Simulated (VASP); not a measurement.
# CsGd3S (Pm-3m) in VASP: single point with PBE

Aim: the single point of CsGd3S with PBE.

Everything below comes from runs of VASP 6.6.1. Logs are shortened: lines on timing, memory, paths and dates and some standing lists are left out, and cuts for length are marked.

## (1) The cell of the first run

It takes space group Pm-3m (No. 221, cubic). Conventional cell: a = 5.622 Å, b = 5.622 Å, c = 5.622 Å, α = 90.00°, β = 90.00°, γ = 90.00°. Within 3.7 Å of Cs (site symmetry m-3m) lie 6 Gd at 2.81 Å. Within 3.7 Å of Gd (site symmetry 4/mmm) lie 2 Cs at 2.81 Å. S (site symmetry m-3m) has 12 Gd at 3.98 Å and 8 Cs at 4.87 Å within 5.2 Å.

The cell was generated, and may not be a known phase.

## (2) Single point, PBE, collinear spin, ferromagnetic start

Input file INCAR:

```
  ALGO = Normal
  EDIFF = 1E-7
  ENCUT = 520
  GGA = PE
  ISIF = 2
  ISMEAR = 0
  ISPIN = 2
  LASPH = T
  LCHARG = F
  LMAXMIX = 6
  LORBIT = 11
  LREAL = F
  LWAVE = F
  MAGMOM = 0 7 7 7 0
  NBANDS = 46
  NELM = 150
  PREC = Accurate
  SIGMA = 0.1
```

Input file KPOINTS:

```
k-points
0
Gamma
  4 4 4
```

Input file POSCAR:

```
CsGd3S
1.0
    5.6222863900      0.0000000000      0.0000000000
    0.0000000000      5.6222863900      0.0000000000
    0.0000000000      0.0000000000      5.6222863900
Cs Gd S
1 3 1
Direct
    0.5000000000      0.5000000000      0.5000000000
    0.0000000000      0.5000000000      0.5000000000
    0.5000000000      0.0000000000      0.5000000000
    0.5000000000      0.5000000000      0.0000000000
    0.0000000000      0.0000000000      0.0000000000
```

Potentials or basis: VASP PAW PBE potentials, release 64 (Cs_sv, Gd, S).

Started as:

```console
> cat potpaw_PBE.64/Cs_sv/POTCAR potpaw_PBE.64/Gd/POTCAR potpaw_PBE.64/S/POTCAR > POTCAR
> mpirun -np 1 vasp_std > vasp.out
```

OUTCAR:

```text
EDIFF = 1E-7
   ENCUT = 520
   GGA = PE
   ISIF = 2
   ISMEAR = 0
   ISPIN = 2
   LASPH = T
   LORBIT = 11
   LREAL = F
   NELM = 150
   PREC = Accurate

 ion  position               nearest neighbor table
   1  0.500  0.500  0.500-   2 2.81   3 2.81   4 2.81   4 2.81   3 2.81   2 2.81
   2  0.000  0.500  0.500-   1 2.81   1 2.81
   3  0.500  0.000  0.500-   1 2.81   1 2.81
   4  0.500  0.500  0.000-   1 2.81   1 2.81
   5  0.000  0.000  0.000-

  LATTYP: Found a simple cubic cell.
 ALAT       =     5.6222863900

  Lattice vectors:

 A1 = (   5.6222863900,   0.0000000000,   0.0000000000)
 A2 = (   0.0000000000,   5.6222863900,   0.0000000000)
 A3 = (   0.0000000000,   0.0000000000,   5.6222863900)

Analysis of symmetry for initial positions (statically):
=====================================================================
 Subroutine PRICEL returns:
 Original cell was already a primitive cell.

 Routine SETGRP: Setting up the symmetry group for a
 simple cubic supercell.

 Subroutine GETGRP returns: Found 48 space group operations
 (whereof 48 operations were pure point group operations)
 out of a pool of 48 trial point group operations.

The static configuration has the point symmetry O_h .

Analysis of symmetry for dynamics (positions and initial velocities):
=====================================================================
 Subroutine PRICEL returns:
 Original cell was already a primitive cell.

 Routine SETGRP: Setting up the symmetry group for a
 simple cubic supercell.

 Subroutine GETGRP returns: Found 48 space group operations
 (whereof 48 operations were pure point group operations)
 out of a pool of 48 trial point group operations.

The dynamic configuration has the point symmetry O_h .

Analysis of structural, dynamic, and magnetic symmetry:
=====================================================================
 Subroutine PRICEL returns:
 Original cell was already a primitive cell.

 Routine SETGRP: Setting up the symmetry group for a
 simple cubic supercell.

 Subroutine GETGRP returns: Found 48 space group operations
 (whereof 48 operations were pure point group operations)
 out of a pool of 48 trial point group operations.

The overall configuration has the point symmetry O_h .

 Subroutine INISYM returns: Found 48 space group operations
 (whereof 48 operations are pure point group operations),
 and found     1 'primitive' translations

----------------------------------------------------------------------------------------

                                     Primitive cell

  volume of cell :     177.7211

  direct lattice vectors                    reciprocal lattice vectors
     5.622286390  0.000000000  0.000000000     0.177863583  0.000000000  0.000000000
     0.000000000  5.622286390  0.000000000     0.000000000  0.177863583  0.000000000
     0.000000000  0.000000000  5.622286390     0.000000000  0.000000000  0.177863583

  length of vectors
     5.622286390  5.622286390  5.622286390     0.177863583  0.177863583  0.177863583

  position of ions in fractional coordinates (direct lattice)
     0.500000000  0.500000000  0.500000000
     0.000000000  0.500000000  0.500000000
     0.500000000  0.000000000  0.500000000
     0.500000000  0.500000000  0.000000000
     0.000000000  0.000000000  0.000000000

  ion indices of the primitive-cell ions
   primitive index   ion index
                 1           1
                 2           2
                 3           3
                 4           4
                 5           5

----------------------------------------------------------------------------------------

 KPOINTS: k-points

Automatic generation of k-mesh.
 Grid dimensions read from file:
 generate k-points for:    4    4    4

 Generating k-lattice:

  Cartesian coordinates                     Fractional coordinates (reciprocal lattice)
     0.044465896  0.000000000  0.000000000     0.250000000  0.000000000  0.000000000
     0.000000000  0.044465896  0.000000000     0.000000000  0.250000000  0.000000000
     0.000000000  0.000000000  0.044465896     0.000000000  0.000000000  0.250000000

  Length of vectors
     0.044465896  0.044465896  0.044465896

  Shift w.r.t. Gamma in fractional coordinates (k-lattice)
     0.000000000  0.000000000  0.000000000

 Subroutine IBZKPT returns following result:
 ===========================================

 Found     10 irreducible k-points:

 Following reciprocal coordinates:
            Coordinates               Weight
  0.000000  0.000000  0.000000      1.000000
  0.250000  0.000000  0.000000      6.000000
  0.500000  0.000000  0.000000      3.000000
  0.250000  0.250000  0.000000     12.000000
  0.500000  0.250000  0.000000     12.000000
  0.500000  0.500000  0.000000      3.000000
  0.250000  0.250000  0.250000      8.000000
  0.500000  0.250000  0.250000     12.000000
  0.500000  0.500000  0.250000      6.000000
  0.500000  0.500000  0.500000      1.000000
   k-points           NKPTS =     10   k-points in BZ     NKDIM =     10   number of bands    NBANDS=     46
   number of dos      NEDOS =    301   number of ions     NIONS =      5
   total plane-waves  NPLWV =  74088
   dimension x,y,z NGX =    42 NGY =   42 NGZ =   42
   dimension x,y,z NGXF=    84 NGYF=   84 NGZF=   84
   ions per type =               1   3   1
   NGX,Y,Z   is equivalent  to a cutoff of  12.42, 12.42, 12.42 a.u.
   NGXF,Y,Z  is equivalent  to a cutoff of  24.84, 24.84, 24.84 a.u.
 SYSTEM =  unknown system
   PREC   = accura    normal or accurate (medium, high low for compatibility)
   ISTART =      0    job   : 0-new  1-cont  2-samecut
   ICHARG =      2    charge: 1-file 2-atom 10-const
   ISPIN  =      2    spin polarized calculation?
   LNONCOLLINEAR =      F non collinear calculations
   LSORBIT =      F    spin-orbit coupling
   LASPH  =      T    aspherical Exc in radial PAW
   ENCUT  =  520.0 eV  38.22 Ry    6.18 a.u.  10.45 10.45 10.45*2*pi/ulx,y,z
   NELM   =    150;   NELMIN=  2; NELMDL= -5     # of ELM steps
   EDIFF  = 0.1E-06   stopping-criterion for ELM
   LREAL  =      F    real-space projection
   EDIFFG = 0.1E-05   stopping-criterion for IOM
   NSW    =      0    number of steps for IOM
   IBRION =     -1    ionic relax: 0-MD 1-quasi-New 2-CG
   NFREE  =      0    steps in history (QN), initial steepest desc. (CG)
   ISIF   =      2    stress and relaxation
   ISYM   =      2    0-nonsym 1-usesym 2-fastsym
   POTIM  = 0.5000    time-step for ionic-motion
   TEBEG  =    0.0;   TEEND  =   0.0 temperature during run
   PSTRESS=    0.0 pullay stress
   NELECT =      69.0000    total number of electrons
   NUPDOWN=      -1.0000    fix difference up-down
   EMIN   =  10.00;   EMAX   =-10.00  energy-range for DOS
   EFERMI =   0.00;   METHOD = LEGACY
   ISMEAR =     0;   SIGMA  =   0.10  broadening in eV -4-tet -1-fermi 0-gaus
   EFERMI_NEDOS =   21; number of points for ismear=-14 and -15
   IALGO  =     38    algorithm
   IMIX   =      4    mixing-type and parameters
     AMIX     =   0.40;   BMIX     =  1.00
     AMIX_MAG =   1.60;   BMIX_MAG =  1.00
  volume/ion in A,a.u.               =      35.54       239.86
  Fermi-wavevector in a.u.,A,eV,Ry     =   1.194295  2.256890 19.406537  1.426340
  Thomas-Fermi vector in A             =   2.330288
   LORBIT       =     11    0 simple, 1 ext, 2 COOP (PROOUT), +10 PAW based schemes
   GGA     = PE    functional components
   LHFCALC =     F    Hartree Fock is set to
   AEXX    =    0.0000 exact exchange contribution
   IVDW    =     0    specifies the selected vdW correction
   LEPSILON=     F    determine dielectric tensor
   LRPA    =     F    only Hartree local field effects (RPA)
 spin polarized calculation
 Gauss-broadening in eV      SIGMA  =   0.10
  energy-cutoff  :      520.00
  volume of cell :      177.72
 maximum number of plane-waves:      4828
 NGX is ok and might be reduce to    42
   NGX = 21   NGY = 21   NGZ = 21

 number of electron      68.9999943 magnetization      21.6286188

 Free energy of the ion-electron system (eV)
  ---------------------------------------------------
  ext. energy  EPLUGINS =         0.00000000
  ---------------------------------------------------
  free energy    TOTEN  =       -33.83040272 eV

  energy without entropy =      -33.80207393  energy(sigma->0) =      -33.81623832

 E-fermi :   2.7687     XC(G=0):  -9.0274

 val. band max:        2.7504759811   @ k =   0.5000   0.2500   0.0000
 cond. band min:       2.7700738220   @ k =   0.5000   0.2500   0.0000
 fundamental gap:      0.0195978409
 Fermi energy:         2.7686549768

 spin component 1

 k-point     1 :       0.0000    0.0000    0.0000
  band No.  band energies     occupation
      1     -42.8083      1.00000
      2     -42.7857      1.00000
      3     -42.7857      1.00000
      4     -21.0221      1.00000
      5     -20.6813      1.00000
      6     -20.6813      1.00000
[... 479 lines left out ...]
     45       2.8081      0.28850
     46       3.2873      0.00000
 Fermi energy:         2.7686549768

 spin component 2

 k-point     1 :       0.0000    0.0000    0.0000
  band No.  band energies     occupation
      1     -39.7089      1.00000
      2     -39.6772      1.00000
      3     -39.6772      1.00000
      4     -20.9869      1.00000
      5     -18.5871      1.00000
      6     -18.5871      1.00000
[... 479 lines left out ...]
     45       3.5137      0.00000
     46       4.2158      0.00000

------------------------ aborting loop because EDIFF is reached ----------------------------------------

  FORCE on cell =-STRESS in cart. coord.  units (eV):
  Direction    XX          YY          ZZ          XY          YZ          ZX
  --------------------------------------------------------------------------------------
  -------------------------------------------------------------------------------------
  Total        0.7510235      0.7510235      0.7510235      0.0000000      0.0000000      0.0000000
  in kB        6.7705697      6.7705697      6.7705697      0.0000000      0.0000000      0.0000000
  external PRESSURE =       6.7705697 kB  Pullay stress =       0.0000000 kB

 VOLUME and BASIS-vectors are now :
 -----------------------------------------------------------------------------
  energy-cutoff  :      520.00
  volume of cell :      177.72
      direct lattice vectors                 reciprocal lattice vectors
     5.622286390  0.000000000  0.000000000     0.177863583  0.000000000  0.000000000
     0.000000000  5.622286390  0.000000000     0.000000000  0.177863583  0.000000000
     0.000000000  0.000000000  5.622286390     0.000000000  0.000000000  0.177863583

 POSITION                                       TOTAL-FORCE (eV/Angst)
 -----------------------------------------------------------------------------------
      2.81114      2.81114      2.81114         0.000000      0.000000      0.000000
      0.00000      2.81114      2.81114         0.000000      0.000000      0.000000
      2.81114      0.00000      2.81114         0.000000      0.000000      0.000000
      2.81114      2.81114      0.00000         0.000000      0.000000      0.000000
      0.00000      0.00000      0.00000         0.000000      0.000000      0.000000
 -----------------------------------------------------------------------------------
    total drift:                               -0.000000     -0.000000      0.000000

  FREE ENERGIE OF THE ION-ELECTRON SYSTEM (eV)
  ---------------------------------------------------
  free  energy   TOTEN  =       -33.8304027158 eV

  energy  without entropy=      -33.8020739304  energy(sigma->0) =      -33.81623832

 total charge

# of ion       s       p       d       f       tot
--------------------------------------------------
    1        1.805   4.458   0.718   0.000   6.981
    2        2.029   5.564   0.579   7.150  15.321
    3        2.029   5.564   0.579   7.150  15.321
    4        2.029   5.564   0.579   7.150  15.321
    5        1.390   2.145   0.000   0.000   3.535
--------------------------------------------------
tot          9.282  23.294   2.455  21.449  56.479

 magnetization (x)

# of ion       s       p       d       f       tot
--------------------------------------------------
    1        0.005  -0.001   0.009   0.000   0.013
    2        0.010  -0.075   0.159   6.634   6.729
    3        0.010  -0.075   0.159   6.634   6.729
    4        0.010  -0.075   0.159   6.634   6.729
    5        0.011  -0.070   0.000   0.000  -0.059
--------------------------------------------------
tot          0.045  -0.295   0.487  19.903  20.139
```

Run time: 15 min. Hardware: 1 thread of Intel Xeon Platinum 8488C (Sapphire Rapids), shared host; peak memory 0.42 GiB.

What came out:

```
Free energy                                           : -33.8304 eV
Pressure                                              : 0.7 GPa
Net moment                                            : 21.63 μB per cell
Site moments                                          : Cs +0.01; Gd +6.73; S -0.06 μB
Valence electrons inside the program's atomic spheres : Cs 6.98; Gd 15.32; S 3.54
```

Levels at points of the mesh, in eV from the Fermi level:
Spin up:
| k point | band 41 | band 42 | band 43 | band 44 | band 45 | band 46 |
| --- | --- | --- | --- | --- | --- | --- |
| (0.00, 0.00, 0.00) | -2.07 | -2.07 | -2.03 | -2.03 | -2.03 | -1.08 |
| (0.50, 0.00, 0.00) | -2.41 | -1.92 | -0.75 | -0.47 | -0.47 | -0.36 |
| (0.50, 0.50, 0.00) | -2.35 | -0.84 | -0.84 | -0.27 | 0.05 | 0.33 |
| (0.50, 0.50, 0.50) | -2.48 | -0.52 | -0.52 | -0.52 | 0.04 | 0.52 |
Spin down:
| k point | band 20 | band 21 | band 22 | band 23 | band 24 | band 25 | band 26 | band 27 | band 28 | band 29 |
| --- | --- | --- | --- | --- | --- | --- | --- | --- | --- | --- |
| (0.00, 0.00, 0.00) | -2.10 | -1.81 | -1.50 | -1.50 | -1.50 | -0.34 | -0.34 | 0.39 | 0.39 | 0.39 |
| (0.50, 0.00, 0.00) | -2.34 | -1.40 | -0.40 | -0.40 | -0.07 | 0.11 | 0.20 | 0.37 | 0.38 | 0.38 |
| (0.50, 0.50, 0.00) | -2.32 | -0.63 | -0.63 | -0.17 | -0.13 | 0.35 | 0.38 | 0.38 | 0.40 | 0.40 |
| (0.50, 0.50, 0.50) | -2.41 | -0.03 | -0.03 | -0.03 | 0.21 | 0.21 | 0.21 | 0.36 | 0.36 | 0.36 |

Caveat: the highest band isn't always empty, so the run may have too few bands; spin-orbit coupling is left out, which moves the levels of the heavy elements; semilocal functionals describe open f shells poorly, which spoils levels, moments and volumes. The state reached can hang on the start; a lower one may exist.

A closer look at the VASP input:

The output of the VASP run above holds a warning:

```
Your highest band is occupied at some k-points! Unless you are
performing a calculation for an insulator or semiconductor, without
unoccupied bands, you have included TOO FEW BANDS!! Please increase
the parameter NBANDS in file INCAR to ensure that the highest band
is unoccupied at all k-points. It is always recommended to include
a few unoccupied bands to accelerate the convergence of
molecular-dynamics runs (even for insulators or semiconductors),
since the presence of unoccupied bands improves wavefunction
prediction and helps to suppress 'band-crossings'.
```

With 46 bands the highest one wasn't always empty. A run without an empty band can't tell whether further states should be occupied, and if they should, its results are off.

So the calculation was run again with this line in the INCAR, and nothing else changed:

```
NBANDS = 65
```

The warning no longer appears.

|  | first run | second run |
| --- | --- | --- |
| energy per atom, σ → 0 (eV) | -6.7632 | -6.7741 |
| pressure (GPa) | 0.68 | 0.52 |
| size of the cell's net moment (μB) | 21.63 | 22.06 |

With the change the net moment rises by 0.43 μB and the energy per atom falls by 0.0109 eV. As far as this setting goes, the second run's values are the better ones. The other settings and the input cell are as before, and weren't tested.

Both runs used VASP 6.6.1, the later one in a build with local bug fixes that don't change this comparison. The second took 7.0 min on one core of an Intel Xeon 6975P-C, on a shared host.
